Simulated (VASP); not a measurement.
# Pt (P6_3/mmc) in VASP: vibrations by perturbation theory with PBE

Aim: the vibrations by perturbation theory of Pt with PBE.

Program: VASP 6.6.1. These are calculated values, not measurements. Logs are shortened: lines on timing, memory, paths and dates and some standing lists are left out, and cuts for length are marked.

## (1) The cell of the first run

Symmetry: P6_3/mmc, No. 194, hexagonal system. The conventional cell has a = 2.759 Å, b = 2.759 Å, c = 4.781 Å, α = 90.00°, β = 90.00°, γ = 120.00°. Pt (site symmetry -6m2) has 12 Pt at 2.76 to 2.87 Å within 3.6 Å.

This isn't the form of Pt at room conditions, which is fcc.

## (2) Vibrations by perturbation theory, PBE

The input, INCAR:

```
PREC = Accurate
ENCUT = 520
EDIFF = 1E-8
ISMEAR = 0
SIGMA = 0.15
LREAL = False
LASPH = True
NELM = 100
ALGO = Fast
ISIF = 2
LWAVE = False
LCHARG = False
GGA = PE
IBRION = 8
NSW = 1
KPAR = 2
```

The input, KPOINTS:

```
regular mesh
0
Gamma
  18 18 6
```

The input, POSCAR:

```
Pt
1.0
    2.7585277425      0.0000000000      0.0000000000
   -1.3792638713      2.3889551021      0.0000000000
    0.0000000000      0.0000000000      9.5613355052
Pt
4
Direct
    0.6666666667      0.3333333333      0.3750000000
    0.6666666667      0.3333333333      0.8750000000
    0.3333333333      0.6666666667      0.1250000000
    0.3333333333      0.6666666667      0.6250000000
```

Potentials or basis: VASP PAW PBE potentials, release 64 (Pt).

On the command line:

```
$ cat potpaw_PBE.64/Pt/POTCAR > POTCAR
$ mpirun -np 2 vasp_std > vasp.out
```

OUTCAR:

```text
PREC = Accurate
   ENCUT = 520
   EDIFF = 1E-8
   ISMEAR = 0
   LREAL = False
   LASPH = True
   NELM = 100
   ISIF = 2
   GGA = PE
   IBRION = 8
   NSW = 1

 ion  position               nearest neighbor table
   1  0.667  0.333  0.375-   3 2.87   4 2.87   3 2.87   4 2.87   3 2.87   4 2.87
   2  0.667  0.333  0.875-   3 2.87   4 2.87   3 2.87   4 2.87   3 2.87   4 2.87
   3  0.333  0.667  0.125-   1 2.87   2 2.87   1 2.87   2 2.87   1 2.87   2 2.87
   4  0.333  0.667  0.625-   1 2.87   2 2.87   1 2.87   2 2.87   1 2.87   2 2.87

  LATTYP: Found a hexagonal cell.
 ALAT       =     2.7585277425
 C/A-ratio  =     3.4661009052

  Lattice vectors:

 A1 = (   2.7585277425,   0.0000000000,   0.0000000000)
 A2 = (  -1.3792638713,   2.3889551021,   0.0000000000)
 A3 = (   0.0000000000,   0.0000000000,   9.5613355052)

Analysis of symmetry for initial positions (statically):
=====================================================================
 Subroutine PRICEL returns following result:

  LATTYP: Found a hexagonal cell.
 ALAT       =     2.7585277425
 C/A-ratio  =     1.7330504526

  Lattice vectors:

 A1 = (   2.7585277425,   0.0000000000,   0.0000000000)
 A2 = (  -1.3792638713,   2.3889551021,   0.0000000000)
 A3 = (   0.0000000000,   0.0000000000,   4.7806677526)

   2 primitive cells build up your supercell.

 Routine SETGRP: Setting up the symmetry group for a
 hexagonal supercell.

 Subroutine GETGRP returns: Found 24 space group operations
 (whereof 12 operations were pure point group operations)
 out of a pool of 24 trial point group operations.

The static configuration has the point symmetry D_3d.
 The point group associated with its full space group is D_6h.

Analysis of symmetry for dynamics (positions and initial velocities):
=====================================================================
 Subroutine PRICEL returns following result:

  LATTYP: Found a hexagonal cell.
 ALAT       =     2.7585277425
 C/A-ratio  =     1.7330504526

  Lattice vectors:

 A1 = (   2.7585277425,   0.0000000000,   0.0000000000)
 A2 = (  -1.3792638713,   2.3889551021,   0.0000000000)
 A3 = (   0.0000000000,   0.0000000000,   4.7806677526)

   2 primitive cells build up your supercell.

 Routine SETGRP: Setting up the symmetry group for a
 hexagonal supercell.

 Subroutine GETGRP returns: Found 24 space group operations
 (whereof 12 operations were pure point group operations)
 out of a pool of 24 trial point group operations.

The dynamic configuration has the point symmetry D_3d.
 The point group associated with its full space group is D_6h.

 Subroutine INISYM returns: Found 24 space group operations
 (whereof 12 operations are pure point group operations),
 and found     2 'primitive' translations

[... 136 lines left out ...]
 number of electron      40.0000009 magnetization

 Free energy of the ion-electron system (eV)
  ---------------------------------------------------
  ext. energy  EPLUGINS =         0.00000000
  ---------------------------------------------------
  free energy    TOTEN  =       -24.20409652 eV

  energy without entropy =      -24.12065357  energy(sigma->0) =      -24.16237504

 E-fermi :  10.4217     XC(G=0): -13.2251

 val. band max:       10.4210797243   @ k =   0.2778   0.0556   0.0000
 cond. band min:      10.4227733790   @ k =   0.3889   0.0556   0.0000
 fundamental gap:      0.0016936547
 Fermi energy:        10.4216890305

 k-point     1 :       0.0000    0.0000    0.0000
  band No.  band energies     occupation
      1       0.7073      2.00000
      2       2.4482      2.00000
      3       2.4482      2.00000
      4       3.3561      2.00000
      5       6.4746      2.00000
      6       6.4746      2.00000
[... 637 lines left out ...]
     23      12.8774      0.00000
     24      15.5926      0.00000

 [... further k-points ...]

------------------------ aborting loop because EDIFF is reached ----------------------------------------

  FORCE on cell =-STRESS in cart. coord.  units (eV):
  Direction    XX          YY          ZZ          XY          YZ          ZX
  --------------------------------------------------------------------------------------
  -------------------------------------------------------------------------------------
  Total       -0.0574894     -0.0574894     -0.2730654      0.0000000     -0.0000000      0.0000000
  in kB       -1.4618210     -1.4618210     -6.9434195      0.0000000     -0.0000000      0.0000000
  external PRESSURE =      -3.2890205 kB  Pullay stress =       0.0000000 kB

 VOLUME and BASIS-vectors are now :
 -----------------------------------------------------------------------------
  energy-cutoff  :      520.00
  volume of cell :       63.01
      direct lattice vectors                 reciprocal lattice vectors
     2.758527743  0.000000000  0.000000000     0.362512214  0.209296524  0.000000000
    -1.379263871  2.388955102  0.000000000     0.000000000  0.418593049  0.000000000
     0.000000000  0.000000000  9.561335505     0.000000000  0.000000000  0.104587900

 POSITION                                       TOTAL-FORCE (eV/Angst)
 -----------------------------------------------------------------------------------
      1.37926      0.79632      3.58550        -0.000000     -0.000000      0.000000
      1.37926      0.79632      8.36617         0.000000     -0.000000      0.000000
     -0.00000      1.59264      1.19517         0.000000      0.000000     -0.000000
     -0.00000      1.59264      5.97583         0.000000      0.000000     -0.000000
 -----------------------------------------------------------------------------------
    total drift:                               -0.000000      0.000000     -0.000000

  FREE ENERGIE OF THE ION-ELECTRON SYSTEM (eV)
  ---------------------------------------------------
  free  energy   TOTEN  =       -24.2040965176 eV

  energy  without entropy=      -24.1206535677  energy(sigma->0) =      -24.16237504

[... ionic steps 2 to 3 ...]

--------------------------------------- Ionic step        4  -------------------------------------------

------------------------ aborting loop because EDIFF is reached ----------------------------------------

[... ionic steps 5 to 5 ...]

--------------------------------------- Ionic step        6  -------------------------------------------

 Free energy of the ion-electron system (eV)
  ---------------------------------------------------
  ---------------------------------------------------
  free energy    TOTEN  =        -0.30893356 eV

  energy without entropy =       -0.30893356

------------------------ aborting loop because EDIFF is reached ----------------------------------------

 INTERNAL STRAIN TENSOR  FOR ION    1  DIRECTION 3   (eV/Angst):
 -----------------------------------------------------------------------------
     0.00085  0.00000  0.00000
     0.00000  0.00085  0.00000
    -0.00000 -0.00000  0.00164

 INTERNAL STRAIN TENSOR FOR ION    4 for displacements in x,y,z  (eV/Angst):
          X           Y           Z          XY          YZ          ZX
  --------------------------------------------------------------------------------
  x     0.00000    -0.00000    -0.00000    -0.32111     0.00000     0.00000
  y    -0.32111     0.32111     0.00000    -0.00000     0.00000     0.00000
  z    -0.00000    -0.00000     0.00000     0.00000     0.00000     0.00000

 SECOND DERIVATIVES (NOT SYMMETRIZED)
 ------------------------------------
               1X          1Y          1Z          2X          2Y          2Z          3X          3Y          3Z          4X          4Y          4Z
  1X     0.109173   -0.000000    0.000000    0.071059   -0.000000    0.000000   -0.090116    0.000000    0.000000   -0.090116    0.000000   -0.000000
  1Y    -0.000000    0.109173    0.000000   -0.000000    0.071059    0.000000    0.000000   -0.090116    0.000000    0.000000   -0.090116   -0.000000
  1Z     0.000000   -0.000000  -10.101381    0.000000    0.000000    0.178747   -0.000000   -0.000000    4.961317    0.000000   -0.000000    4.961317
  2X     0.071059   -0.000000    0.000000    0.109173   -0.000000    0.000000   -0.090116    0.000000   -0.000000   -0.090116    0.000000    0.000000
  2Y    -0.000000    0.071059    0.000000   -0.000000    0.109173    0.000000    0.000000   -0.090116   -0.000000    0.000000   -0.090116    0.000000
  2Z     0.000000    0.000000    0.178747    0.000000   -0.000000  -10.101381    0.000000   -0.000000    4.961317   -0.000000   -0.000000    4.961317
  3X    -0.090116    0.000000    0.000000   -0.090116    0.000000   -0.000000    0.109173   -0.000000    0.000000    0.071059   -0.000000    0.000000
  3Y     0.000000   -0.090116    0.000000    0.000000   -0.090116   -0.000000   -0.000000    0.109173    0.000000   -0.000000    0.071059    0.000000
  3Z    -0.000000   -0.000000    4.961317    0.000000   -0.000000    4.961317    0.000000   -0.000000  -10.101381    0.000000    0.000000    0.178747
  4X    -0.090116    0.000000   -0.000000   -0.090116    0.000000    0.000000    0.071059   -0.000000    0.000000    0.109173   -0.000000    0.000000
  4Y     0.000000   -0.090116   -0.000000    0.000000   -0.090116    0.000000   -0.000000    0.071059    0.000000   -0.000000    0.109173    0.000000
  4Z     0.000000   -0.000000    4.961317   -0.000000   -0.000000    4.961317    0.000000    0.000000    0.178747    0.000000   -0.000000  -10.101381

 Eigenvectors and eigenvalues of the dynamical matrix
 ----------------------------------------------------

   1 f  =    4.986236 THz    31.329446 2PiTHz  166.322936 cm-1    20.621407 meV
             X         Y         Z           dx          dy          dz
      1.379264  0.796318  3.585501     0.000000   -0.000000   -0.500000
      1.379264  0.796318  8.366169     0.000000   -0.000000   -0.500000
     -0.000000  1.592637  1.195167    -0.000000    0.000000    0.500000
     -0.000000  1.592637  5.975835     0.000000   -0.000000    0.500000
[... 71 lines left out ...]
  12 f/i=    0.672010 THz     4.222366 2PiTHz   22.415854 cm-1     2.779210 meV
             X         Y         Z           dx          dy          dz
      1.379264  0.796318  3.585501     0.189364   -0.462754   -0.000000
      1.379264  0.796318  8.366169     0.189364   -0.462754   -0.000000
     -0.000000  1.592637  1.195167    -0.189364    0.462754   -0.000000
     -0.000000  1.592637  5.975835    -0.189364    0.462754   -0.000000

--------------------------------------------------------------------------------------------------------

 ELASTIC MODULI CONTR FROM IONIC RELAXATION (kBar)
 Direction    XX          YY          ZZ          XY          YZ          ZX
 --------------------------------------------------------------------------------
 XX          -0.0000      0.0000      0.0000      0.0000      0.0000      0.0000
 YY           0.0000     -0.0000     -0.0000     -0.0000     -0.0000     -0.0000
 ZZ           0.0000     -0.0000     -0.0000     -0.0000     -0.0000     -0.0000
 XY           0.0000     -0.0000     -0.0000     -0.0000     -0.0000     -0.0000
 YZ           0.0000     -0.0000     -0.0000     -0.0000     -0.0000     -0.0000
 ZX           0.0000     -0.0000     -0.0000     -0.0000     -0.0000     -0.0000
 --------------------------------------------------------------------------------
```

It took 12 min on 2 MPI ranks of AMD EPYC 9R45 (Zen 5), shared host; peak memory 1.6 GiB.

What came out:

```yaml
Highest_phonon_frequency_at_Γ: 166 cm⁻¹
Most_unstable_mode: 22i cm⁻¹
```

Phonon frequencies in cm⁻¹ (negative: imaginary):
```
              q point                            frequencies
(0.000, 0.000, 0.000)  -22 -22 -7 -7 -7 -7 0 0 0 120 120 166
```

Caveat: some modes are imaginary; spin-orbit coupling is left out, which moves the levels of the heavy elements.

A second look at the settings:

There is a warning in the output of the VASP run above:

```
Your highest band is occupied at some k-points! Unless you are
performing a calculation for an insulator or semiconductor, without
unoccupied bands, you have included TOO FEW BANDS!! Please increase
the parameter NBANDS in file INCAR to ensure that the highest band
is unoccupied at all k-points. It is always recommended to include
a few unoccupied bands to accelerate the convergence of
molecular-dynamics runs (even for insulators or semiconductors),
since the presence of unoccupied bands improves wavefunction
prediction and helps to suppress 'band-crossings'.
```

With 24 bands the highest one wasn't always empty. A run without an empty band can't tell whether further states should be occupied, and if they should, its results are off.

So the calculation was run again with this line in the INCAR, and nothing else changed:

```
NBANDS = 34
```

The warning no longer appears.

|  | first run | second run |
| --- | --- | --- |
| lowest mode of the calculated cell (cm⁻¹) | -22 | -22 |
| highest mode of the calculated cell (cm⁻¹) | 166 | 166 |

A negative frequency stands for an imaginary one. Here the values hardly move, which could only be known by checking.

Both runs used VASP 6.6.1, the later one in a build with local bug fixes. The second took 44 min on one core of an Intel Xeon Platinum 8375C, on a shared host.
